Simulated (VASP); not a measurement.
## SnS2 (Berndtite): a GW gap and what it depends on

Aim: test the GW correction to the gap of SnS2 (Berndtite). The starting structure is a cell with measured lattice constants from the literature and the atomic positions of a Crystallography Open Database entry. The atoms were first relaxed with LDA in that cell, in a run that isn't shown, and the relaxed structure is the one below.

Main program and level: VASP 6.6.1; GW on LDA orbitals, with plane waves and PAW data sets made for GW.

### Step 1. Set-up

The structure is trigonal, space group P-3m1 (No. 164). The conventional cell has a = 3.646 Å, b = 3.646 Å, c = 5.893 Å, α = 90.00°, β = 90.00°, γ = 120.00°. Sn has 6 S at 2.56 Å nearest. S has 3 Sn at 2.56 Å nearest. Farther neighbours and most contacts between anions are not listed.

Coordinates:

```cif
data_structure
_symmetry_space_group_name_H-M 'P-3m1'
_symmetry_Int_Tables_number 164
_cell_length_a 3.6456
_cell_length_b 3.6456
_cell_length_c 5.8934
_cell_angle_alpha 90.000
_cell_angle_beta 90.000
_cell_angle_gamma 120.000
_cell_volume 67.83
loop_
_atom_site_label
_atom_site_type_symbol
_atom_site_symmetry_multiplicity
_atom_site_Wyckoff_symbol
_atom_site_fract_x
_atom_site_fract_y
_atom_site_fract_z
_atom_site_occupancy
Sn1 Sn 1 a 0.00000 0.00000 0.00000 1
S1 S 2 d 0.66667 0.33333 0.75132 1
```

### Step 2. G0W0 (response cutoff 100 eV, 3×3×2 mesh)

It reads the orbitals and their derivatives (WAVECAR and WAVEDER) of a run with the empty bands, which follows a ground-state run; neither is shown.

The input, INCAR:

```
SYSTEM = SnS2
PREC = Accurate
ENCUT = 300
ISMEAR = 0
SIGMA = 0.01
LREAL = .FALSE.
GGA = CA
NBANDS = 156
ALGO = EVGW0
NELMGW = 1
ENCUTGW = 100
NOMEGA = 40
PRECFOCK = Fast
NBANDSGW = 24
LWAVE = .FALSE.
LCHARG = .FALSE.
```

The input, POSCAR:

```
SnS2
1.0
    3.6455999082      0.0000000000      0.0000000000
   -1.8227999541      3.1571821325      0.0000000000
    0.0000000000      0.0000000000      5.8934000000
Sn S
1 2
Direct
    0.0000000000      0.0000000000      0.0000000000
    0.6666666667      0.3333333333      0.7513221117
    0.3333333333      0.6666666667      0.2486778883
```

The input, KPOINTS:

```
Automatic mesh
0
Gamma
3 3 2
0 0 0
```

The projector-augmented-wave data sets are Sn_d_GW and S_GW (LDA family, release 64).

The run is started by

```console
> mpirun -np 4 vasp_std
```

The program printed:

```text
[banner, memory and clock lines left out]
running    4 mpi-ranks, on    1 nodes
 distrk:  each k-point on    4 cores,    1 groups
 distr:  one band on    1 cores,    4 groups

 POSCAR found type information on POSCAR SnS
 POSCAR found :  2 types and       3 ions
|                                                                             |
|           W    W    AA    RRRRR   N    N  II  N    N   GGGG   !!!           |
|           W    W   A  A   R    R  NN   N  II  NN   N  G    G  !!!           |
|           W    W  A    A  R    R  N N  N  II  N N  N  G       !!!           |
|           W WW W  AAAAAA  RRRRR   N  N N  II  N  N N  G  GGG   !            |
|           WW  WW  A    A  R   R   N   NN  II  N   NN  G    G                |
|           W    W  A    A  R    R  N    N  II  N    N   GGGG   !!!           |
|                                                                             |
|     The default for ENCUTGWSOFT is different in this version of VASP.       |
|     please manually set ENCUTGWSOFT =100 in the INCAR file.                 |
|                                                                             |

 LDA part: xc-table for (Slater(with rela. corr.)+CA(PZ))
 , standard interpolation
 found WAVECAR, reading the header
 POSCAR, INCAR and KPOINTS ok, starting setup
 FFT: planning ... GRIDC
 FFT: planning ... GRID_SOFT
 FFT: planning ... GRID
 reading WAVECAR
 the WAVECAR file was read successfully
 initial charge from wavefunction
 available memory per node:     56.40 GB, setting MAXMEM to     57758

 The Fermi energy was updated, please check that it is located mid-gap
 values below the HOMO (VB) or above the LUMO (CB) will cause erroneous energies
 E-fermi :   4.5220

 calculate exact exchange contribution
 the WAVEDER file was read successfully
energies w=
    0.000    0.000    0.737    0.000    1.469    0.000    2.193    0.000
    2.905    0.000    3.604    0.000    4.287    0.000    4.955    0.000
    5.609    0.000    6.249    0.000    6.878    0.000    7.498    0.000
    8.112    0.000    8.723    0.000    9.335    0.000    9.952    0.000
   10.577    0.000   11.216    0.000   11.874    0.000   12.556    0.000
   13.271    0.000   14.024    0.000   14.827    0.000   15.691    0.000
   16.631    0.000   17.665    0.000   18.816    0.000   20.114    0.000
   21.600    0.000   23.330    0.000   25.379    0.000   27.858    0.000
   30.931    0.000   34.854    0.000   40.044    0.000   47.241    0.000
   57.877    0.000   75.141    0.000  107.876    0.000  193.069    0.000
 responsefunction array rank=     164
 LDA part: xc-table for (Slater(with rela. corr.)+CA(PZ))
 , standard interpolation

 min. memory requirement per mpi rank     86.0 MB, per node    344.2 MB

 allocating  10 responsefunctions rank=   164
 shmem allocating  40 responsefunctions rank=   164
 response function shared by NCSHMEM nodes    1
 Doing           10  frequencies on each core in blocks of           40
NQ=   1    0.0000    0.0000    0.0000,
|.........|.........|.........|.........|.........|.........|.........|.........
 performed        111000 updates of chi_q(r,r)
 total number of BLAS operations         19.34 Gflops
NQ=   2    0.3333    0.0000    0.0000,
|.........|.........|.........|.........|.........|.........|.........|.........
 performed        312000 updates of chi_q(r,r)
 total number of BLAS operations         57.11 Gflops
NQ=   3    0.3333    0.3333    0.0000,
|.........|.........|.........|.........|.........|.........|.........|.........
 performed        453000 updates of chi_q(r,r)
 total number of BLAS operations         85.79 Gflops
NQ=   4    0.0000    0.0000    0.5000,
|.........|.........|.........|.........|.........|.........|.........|.........
 performed        564000 updates of chi_q(r,r)
 total number of BLAS operations        103.83 Gflops
NQ=   5    0.3333    0.0000    0.5000,
|.........|.........|.........|.........|.........|.........|.........|.........
 performed        765000 updates of chi_q(r,r)
 total number of BLAS operations        145.14 Gflops
NQ=   6    0.3333    0.3333    0.5000,
|.........|.........|.........|.........|.........|.........|.........|.........
 performed        906000 updates of chi_q(r,r)
 total number of BLAS operations        174.91 Gflops
 resolving degeneracies of screened two electron integrals

 calculate QP shifts <psi_nk| G(iteration)W_0 |psi_nk>: iteration 1
 entering main loop
```

Wall time 12 s (4 MPI ranks of Intel Xeon 6975P-C (Granite Rapids), shared host); peak memory 0.59 GiB.

The logs omit lines about the potential files and the build; timing stands in the text.

From OUTCAR (step 2):

```text
ion  position               nearest neighbor table
   1  0.000  0.000  0.000-   2 2.56   3 2.56   3 2.56   2 2.56   2 2.56   3 2.56
   2  0.667  0.333  0.751-   1 2.56   1 2.56   1 2.56
   3  0.333  0.667  0.249-   1 2.56   1 2.56   1 2.56

  LATTYP: Found a hexagonal cell.
 ALAT       =     3.6455999082
 C/A-ratio  =     1.6165789303

 Subroutine GETGRP returns: Found 12 space group operations
 (whereof 12 operations were pure point group operations)

The static configuration has the point symmetry D_3d.

 Found      6 irreducible k-points:

   k-points           NKPTS =      6   k-points in BZ     NKDIM =     18   number of bands    NBANDS=    156

   dimension x,y,z NGX =    24 NGY =   24 NGZ =   36
   dimension x,y,z NGXF=    48 NGYF=   48 NGZF=   72

   ENCUT  =  300.0 eV  22.05 Ry    4.70 a.u.   5.15  5.15  8.32*2*pi/ulx,y,z

   NELECT =      26.0000    total number of electrons

  energy-cutoff  :      300.00
  volume of cell :       67.83
      direct lattice vectors                 reciprocal lattice vectors
     3.645599908  0.000000000  0.000000000     0.274303277  0.158369071  0.000000000
    -1.822799954  3.157182133  0.000000000     0.000000000  0.316738141  0.000000000
     0.000000000  0.000000000  5.893400000     0.000000000  0.000000000  0.169681338

 k-points in reciprocal lattice and weights: Automatic mesh
   0.00000000  0.00000000  0.00000000       0.056
   0.33333333  0.00000000  0.00000000       0.333
   0.33333333  0.33333333  0.00000000       0.111
   0.00000000  0.00000000  0.50000000       0.056
   0.33333333  0.00000000  0.50000000       0.333
   0.33333333  0.33333333  0.50000000       0.111

 E-fermi :   4.5220

 QP shifts <psi_nk| G(iteration)W_0 |psi_nk>: iteration 1
 for sc-GW calculations column KS-energies equals QP-energies in previous step
 and V_xc(KS)=  KS-energies - (<T + V_ion + V_H > + <T+V_H+V_ion>^1  + <V_x>^1)
 k-point   1 :       0.0000    0.0000    0.0000
  band No.  KS-energies  QP-energies   sigma(KS)   V_xc(KS)     V^pw_x(r,r')   Z            occupation Imag(sigma)
    ...
     10       2.9953       2.7158     -13.8242     -13.4447     -16.2217       0.7365       2.0000       0.1600
     11       3.3101       3.0556     -13.8474     -13.4982     -16.1339       0.7287       2.0000       0.1542
     12       3.3101       3.0556     -13.8474     -13.4982     -16.1339       0.7287       2.0000       0.1542
     13       3.6680       3.4031     -13.9073     -13.5459     -16.1384       0.7331       2.0000       0.1392
     14       5.3759       6.0130     -11.6920     -12.5243      -7.9009       0.7655       0.0000      -0.0676
     15       7.0587       7.6428     -10.0788     -10.8307      -5.7305       0.7769       0.0000      -0.1123
     16       8.8887       9.6153     -10.9089     -11.8608      -6.2814       0.7633       0.0000      -0.1532
     17       8.8887       9.6153     -10.9089     -11.8608      -6.2814       0.7633       0.0000      -0.1532
    ...

 k-point   2 :       0.3333    0.0000    0.0000
  band No.  KS-energies  QP-energies   sigma(KS)   V_xc(KS)     V^pw_x(r,r')   Z            occupation Imag(sigma)
    ...
     10       0.8929       0.5301     -12.5359     -12.0468     -15.4340       0.7419       2.0000       0.3252
     11       1.3705       1.0466     -13.1673     -12.7263     -15.9487       0.7345       2.0000       0.2625
     12       3.1843       2.9037     -13.3812     -12.9973     -15.6409       0.7309       2.0000       0.1489
     13       3.4613       3.2059     -13.9021     -13.5533     -16.1177       0.7324       2.0000       0.1440
     14       5.6230       6.1878     -11.5792     -12.3251      -7.9254       0.7572       0.0000      -0.0772
     15       8.1284       8.7449     -10.3880     -11.1873      -5.9749       0.7713       0.0000      -0.1302
     16       9.7099      10.4345     -10.9849     -11.9451      -6.3211       0.7547       0.0000      -0.1764
     17       9.8075      10.2828      -9.5015     -10.1196      -5.0234       0.7688       0.0000      -0.1553
    ...

 k-point   3 :       0.3333    0.3333    0.0000
  band No.  KS-energies  QP-energies   sigma(KS)   V_xc(KS)     V^pw_x(r,r')   Z            occupation Imag(sigma)
    ...
     10       0.0212      -0.3633     -12.6322     -12.1211     -15.6056       0.7524       2.0000       0.3839
     11       0.3604      -0.0249     -12.7394     -12.2241     -15.6149       0.7477       2.0000       0.3392
     12       2.2288       1.9083     -12.7873     -12.3452     -15.3630       0.7250       2.0000       0.2174
     13       2.2288       1.9083     -12.7873     -12.3452     -15.3630       0.7250       2.0000       0.2174
     14       5.5531       6.0959     -11.2516     -11.9668      -7.7667       0.7590       0.0000      -0.0709
     15      10.5008      11.2636     -11.5895     -12.6011      -6.7338       0.7541       0.0000      -0.2385
     16      10.5008      11.2636     -11.5895     -12.6011      -6.7338       0.7541       0.0000      -0.2385
     17      11.2286      12.0309     -11.7622     -12.8381      -6.5084       0.7457       0.0000      -0.3029
    ...

 k-point   4 :       0.0000    0.0000    0.5000
  band No.  KS-energies  QP-energies   sigma(KS)   V_xc(KS)     V^pw_x(r,r')   Z            occupation Imag(sigma)
    ...
     10       2.9123       2.6314     -13.7955     -13.4116     -16.2349       0.7317       2.0000       0.1641
     11       2.9123       2.6314     -13.7955     -13.4116     -16.2349       0.7317       2.0000       0.1641
     12       3.4459       3.1942     -13.9437     -13.5989     -16.1887       0.7300       2.0000       0.1475
     13       3.4459       3.1942     -13.9437     -13.5989     -16.1887       0.7300       2.0000       0.1475
     14       6.5800       7.2595     -12.3648     -13.2644      -8.3833       0.7552       0.0000      -0.1072
     15       7.1340       7.7279     -10.2054     -10.9719      -5.8330       0.7748       0.0000      -0.1131
     16       8.6310       9.3381     -10.7535     -11.6759      -6.2253       0.7667       0.0000      -0.1394
     17       8.6310       9.3381     -10.7535     -11.6759      -6.2253       0.7667       0.0000      -0.1394
    ...

[... 2 further parts left out ...]
```

G0W0 (response cutoff 100 eV, 3×3×2 mesh): the quasiparticle gap on this mesh is 2.565 eV, +0.857 eV from the LDA gap on the same points, with 156 bands.

### Step 3. G0W0 (response cutoff 160 eV, 3×3×2 mesh)

It reads the orbitals and their derivatives (WAVECAR and WAVEDER) of a run with the empty bands, which follows a ground-state run; neither is shown.

INCAR: that of step 2 with these lines changed.

```diff
@@ -7,6 +7,6 @@
 GGA = CA
-NBANDS = 156
+NBANDS = 312
 ALGO = EVGW0
 NELMGW = 1
-ENCUTGW = 100
+ENCUTGW = 160
 NOMEGA = 40
```

POSCAR is that of step 2.

KPOINTS is that of step 2.

The run is started by

```console
> mpirun -np 4 vasp_std
```

The program printed:

```text
[banner, memory and clock lines left out]
running    4 mpi-ranks, on    1 nodes
[...]
|                                                                             |
|           W    W    AA    RRRRR   N    N  II  N    N   GGGG   !!!           |
|           W    W   A  A   R    R  NN   N  II  NN   N  G    G  !!!           |
|           W    W  A    A  R    R  N N  N  II  N N  N  G       !!!           |
|           W WW W  AAAAAA  RRRRR   N  N N  II  N  N N  G  GGG   !            |
|           WW  WW  A    A  R   R   N   NN  II  N   NN  G    G                |
|           W    W  A    A  R    R  N    N  II  N    N   GGGG   !!!           |
|                                                                             |
|     The default for ENCUTGWSOFT is different in this version of VASP.       |
|     please manually set ENCUTGWSOFT =160 in the INCAR file.                 |
|                                                                             |

 LDA part: xc-table for (Slater(with rela. corr.)+CA(PZ))
[...]
total number of BLAS operations        180.10 Gflops
NQ=   2    0.3333    0.0000    0.0000,
|.........|.........|.........|.........|.........|.........|.........|.........
 performed        638000 updates of chi_q(r,r)
 total number of BLAS operations        494.92 Gflops
NQ=   3    0.3333    0.3333    0.0000,
|.........|.........|.........|.........|.........|.........|.........|.........
 performed        927000 updates of chi_q(r,r)
 total number of BLAS operations        711.93 Gflops
NQ=   4    0.0000    0.0000    0.5000,
|.........|.........|.........|.........|.........|.........|.........|.........
 performed       1156000 updates of chi_q(r,r)
 total number of BLAS operations        904.90 Gflops
NQ=   5    0.3333    0.0000    0.5000,
|.........|.........|.........|.........|.........|.........|.........|.........
 performed       1565000 updates of chi_q(r,r)
 total number of BLAS operations       1223.80 Gflops
NQ=   6    0.3333    0.3333    0.5000,
|.........|.........|.........|.........|.........|.........|.........|.........
 performed       1854000 updates of chi_q(r,r)
 total number of BLAS operations       1458.16 Gflops
 resolving degeneracies of screened two electron integrals

 calculate QP shifts <psi_nk| G(iteration)W_0 |psi_nk>: iteration 1
 entering main loop
[key lines of the parts left out:]
E-fermi :   4.5220
```

The job ended after 29 s (4 MPI ranks; peak memory 0.9 GiB).

Parts of OUTCAR (step 3):

```text
 QP shifts <psi_nk| G(iteration)W_0 |psi_nk>: iteration 1
 for sc-GW calculations column KS-energies equals QP-energies in previous step
 and V_xc(KS)=  KS-energies - (<T + V_ion + V_H > + <T+V_H+V_ion>^1  + <V_x>^1)
 k-point   1 :       0.0000    0.0000    0.0000
  band No.  KS-energies  QP-energies   sigma(KS)   V_xc(KS)     V^pw_x(r,r')   Z            occupation Imag(sigma)
    ...
     10       2.9953       2.4894     -14.1338     -13.4447     -16.2217       0.7342       2.0000       0.1393
     11       3.3101       2.8350     -14.1522     -13.4982     -16.1339       0.7264       2.0000       0.1414
     12       3.3101       2.8350     -14.1522     -13.4982     -16.1339       0.7264       2.0000       0.1414
     13       3.6680       3.1686     -14.2294     -13.5459     -16.1384       0.7307       2.0000       0.1258
     14       5.3759       5.8172     -11.9459     -12.5243      -7.9009       0.7630       0.0000      -0.0822
     15       7.0587       7.5008     -10.2605     -10.8307      -5.7305       0.7755       0.0000      -0.1252
     16       8.8887       9.4449     -11.1305     -11.8608      -6.2814       0.7615       0.0000      -0.1602
     17       8.8887       9.4449     -11.1305     -11.8608      -6.2814       0.7615       0.0000      -0.1602
    ...

[... 1 part as in an earlier step ...]

[... 2 further parts left out ...]
[key lines of the parts left out:]
E-fermi :   4.5220
```

G0W0 (response cutoff 160 eV, 3×3×2 mesh): the quasiparticle gap on this mesh is 2.621 eV, +0.914 eV from the LDA gap on the same points, with 312 bands.

### Going back to the frequency grid

The frequency grid of the run of step 3 drew no warning, which doesn't mean that it is fine enough. NOMEGA = 40 has to cover frequencies up to 194 eV, and near 10 eV its points are 0.62 eV apart. A coarse grid also brings a wide broadening, because the default CSHIFT goes as OMEGAMAX/NOMEGA, and that shifts the quasiparticle levels.

The cure is more frequencies, with the end of the grid's dense part (OMEGAMAX) set by hand. CSHIFT is fixed as well, or the broadening would change with every grid. After a fresh ground state and empty bands, the GW step runs with these changes:

```diff
-NOMEGA = 40
+NOMEGA = 384
+MAXMEM = 1400
+OMEGAMAX = 30
+CSHIFT = 0.2
```

MAXMEM only caps each rank's memory. Started by `mpirun -np 8 vasp_std`, it gives these band edges in OUTCAR:

```text
 k-point   1 :       0.0000    0.0000    0.0000
  band No.  KS-energies  QP-energies   sigma(KS)   V_xc(KS)     V^pw_x(r,r')   Z            occupation Imag(sigma)
    ...
     13       3.6680       3.1949     -14.1972     -13.5459     -16.1384       0.7266       2.0000       0.0179
    ...
 k-point   5 :       0.3333    0.0000    0.5000
  band No.  KS-energies  QP-energies   sigma(KS)   V_xc(KS)     V^pw_x(r,r')   Z            occupation Imag(sigma)
    ...
     14       5.4056       5.7781     -11.7962     -12.2904      -7.9732       0.7538       0.0000      -0.0554
```

All runs of the test:

| run | NOMEGA | OMEGAMAX (eV) | CSHIFT (eV) | spacing near 10 eV (eV) | gap (eV) | wall time |
| --- | --- | --- | --- | --- | --- | --- |
| first run | 40 | default | default | 0.62 | 2.621 | 29 s |
| the same again | 40 | default | default | 0.62 | 2.621 | 41 s |
| test | 192 | 30 | 0.4 | 0.30 | 2.597 | 61 s |
| test | 192 | 30 | 0.2 | 0.30 | 2.583 | 61 s |
| rerun | 384 | 30 | 0.2 | 0.15 | 2.583 | 92 s |

Doubling the grid from 192 to 384 points moves the gap by under 1 meV. Halving the broadening from 0.4 to 0.2 eV moves it by 14 meV. That leaves about 0.02 eV of doubt from the frequency integration. The first run was on 4 MPI ranks of Intel Xeon 6975P-C (Granite Rapids), shared host. The new runs used another build of VASP 6.6.1, on 8 MPI ranks of AMD EPYC (Zen 3) in a virtual machine, shared host.

Each of these GW runs was repeated in this way:

| run | first gap (eV) | rerun (eV) | change (eV) | direct gap (eV) | NOMEGA | last doubling (eV) | wall time, on various hosts |
| --- | --- | --- | --- | --- | --- | --- | --- |
| G0W0 on LDA, 156 bands, ENCUTGW 100 eV (step 2) | 2.565 | 2.543 | -0.022 | 2.610 → 2.586 | 40 → 384 | 0.000 | 12 s (4 ranks) → 42 s (4 ranks) |
| G0W0 on LDA, 312 bands, ENCUTGW 160 eV (step 3) | 2.621 | 2.583 | -0.038 | 2.649 → 2.606 | 40 → 384 | 0.000 | 29 s (4 ranks) → 92 s (8 ranks) |

The coarse grids put every gap too high, by 0.02 to 0.04 eV. The reruns' values replace them. Differences between these gaps change by up to 0.016 eV. Anything else that rests on VASP's first quasiparticle levels still carries the first grid's error. The reruns keep the bands, response cutoff and k mesh of the first, so they say nothing about convergence in those.

(Continued in part 2 of 3.)

[Lines on the potential files, build, host, timing and source positions are cut from VASP's logs without a mark.]

[Logs are printed without paths, hosts, clocks, repeated set-up lines and the standing remarks that a program may print on its own settings, such as how far it seeks lower states.]

[Hosts, paths, dates, database ids (printed as entryN), source tags and the programs' standing remarks are cut or masked in the printed files.]
